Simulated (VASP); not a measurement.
Crystal: Nd.

```
Nd
1.0
     3.66000    0.00000    0.00000
    -1.83000    3.16965    0.00000
     0.00000    0.00000    5.90724
Nd
2
Direct
  0.00000 0.00000 0.00000
  0.33333 0.66667 0.50000
```

- Program: VASP 6.6.1
- Task: relaxation of cell and atoms
- Functional: PBEsol
- Potentials or basis: VASP PAW PBE potentials, release 64 (Nd)
- Cutoff: 600 eV
- k mesh: 17 × 17 × 9
- Occupations: methfessel-paxton, width 0.1 eV
- Spin: no spin polarisation

At the start: pressure -9.0 GPa; volume 34.26 Å³/atom.

Q: Where does the relaxation end?

A: Over 27 steps the energy falls by 818.8 meV/atom and the volume is 19.09 Å³/atom (-44.3 %); space group P6_3/mmc (No. 194, to 0.1 Å) before and after.

Step by step:
```tsv
step	energy change (eV)	largest force (eV/Å)	pressure (GPa)	volume (Å³)
1	0.0000	0.0000	-8.98	68.53
2	-0.9305	0.0000	-7.59	51.20
3	-1.3110	0.0000	-2.55	40.82
4	-1.3222	0.0000	2.72	37.12
5	-1.3320	0.0000	-0.06	38.75
6	-1.4590	0.0000	0.84	37.44
7	-1.5419	0.0000	9.57	34.79
8	-1.5454	0.0000	5.19	35.60
9	-1.5507	0.0000	7.13	35.19
10	-1.6165	0.0000	4.16	36.48
11	-1.6292	0.0000	2.92	37.18
12	-1.6156	0.0000	1.51	38.57
13	-1.6314	0.0000	2.42	37.56
14	-1.6372	0.0000	-0.16	38.21
15	-1.6375	0.0000	0.17	38.10
16	-1.6375	0.0000	0.02	38.11
17	-1.6375	0.0000	0.09	38.12
18	-1.6376	0.0000	0.27	38.14
19	-1.6376	0.0000	0.10	38.15
20	-1.6376	0.0000	0.19	38.16
21	-1.6376	0.0000	-0.03	38.16
22	-1.6376	0.0000	0.10	38.16
23	-1.6376	0.0000	0.13	38.16
24	-1.6376	0.0000	0.18	38.16
25	-1.6376	0.0000	0.16	38.16
26	-1.6376	0.0000	0.15	38.17
27	-1.6376	0.0000	0.01	38.18
```

Final structure:
```
Nd
1.0
     2.72111    0.00000    0.00000
    -1.36056    2.35655    0.00000
     0.00000    0.00000    5.95459
Nd
2
Direct
  0.00000 0.00000 0.00000
  0.33333 0.66667 0.50000
```

Caveat: the electronic state changed during the relaxation; the volume moved by over 15 % at a fixed basis, so the end points are rough; the PAW data sets were made with another functional, which shifts forces and pressure a little; semilocal functionals describe open f shells poorly, which spoils levels, moments and volumes.

Run time: the PBEsol cell relaxation behind this (2 atoms in its input) needed 85 min (wall time) on one MPI rank of Intel Xeon 6975P-C (Granite Rapids). Command: `mpirun -np 1 vasp_std > vasp.out`. The host was shared with other jobs.

Refining the calculation:

The output of the VASP run above holds a warning:

```
Your highest band is occupied at some k-points! Unless you are
performing a calculation for an insulator or semiconductor, without
unoccupied bands, you have included TOO FEW BANDS!! Please increase
the parameter NBANDS in file INCAR to ensure that the highest band
is unoccupied at all k-points. It is always recommended to include
a few unoccupied bands to accelerate the convergence of
molecular-dynamics runs (even for insulators or semiconductors),
since the presence of unoccupied bands improves wavefunction
prediction and helps to suppress 'band-crossings'.
```

With 18 bands the highest one wasn't always empty. A run without an empty band can't tell whether further states should be occupied, and if they should, its results are off.

The run was repeated with this line in the INCAR, all else as before:

```
NBANDS = 26
```

The warning no longer appears.

|  | first run | second run |
| --- | --- | --- |
| relaxed volume per atom (Å³) | 19.09 | 19.11 |
| relaxed length of the first cell vector (Å) | 2.721 | 2.721 |
| relaxed length of the third cell vector (Å) | 5.955 | 5.960 |

Here the values hardly move, which could only be known by checking.

Both runs used VASP 6.6.1, the later one in a build with local bug fixes. The second took 48 min on one core of an Intel Xeon 6975P-C, on a shared host.
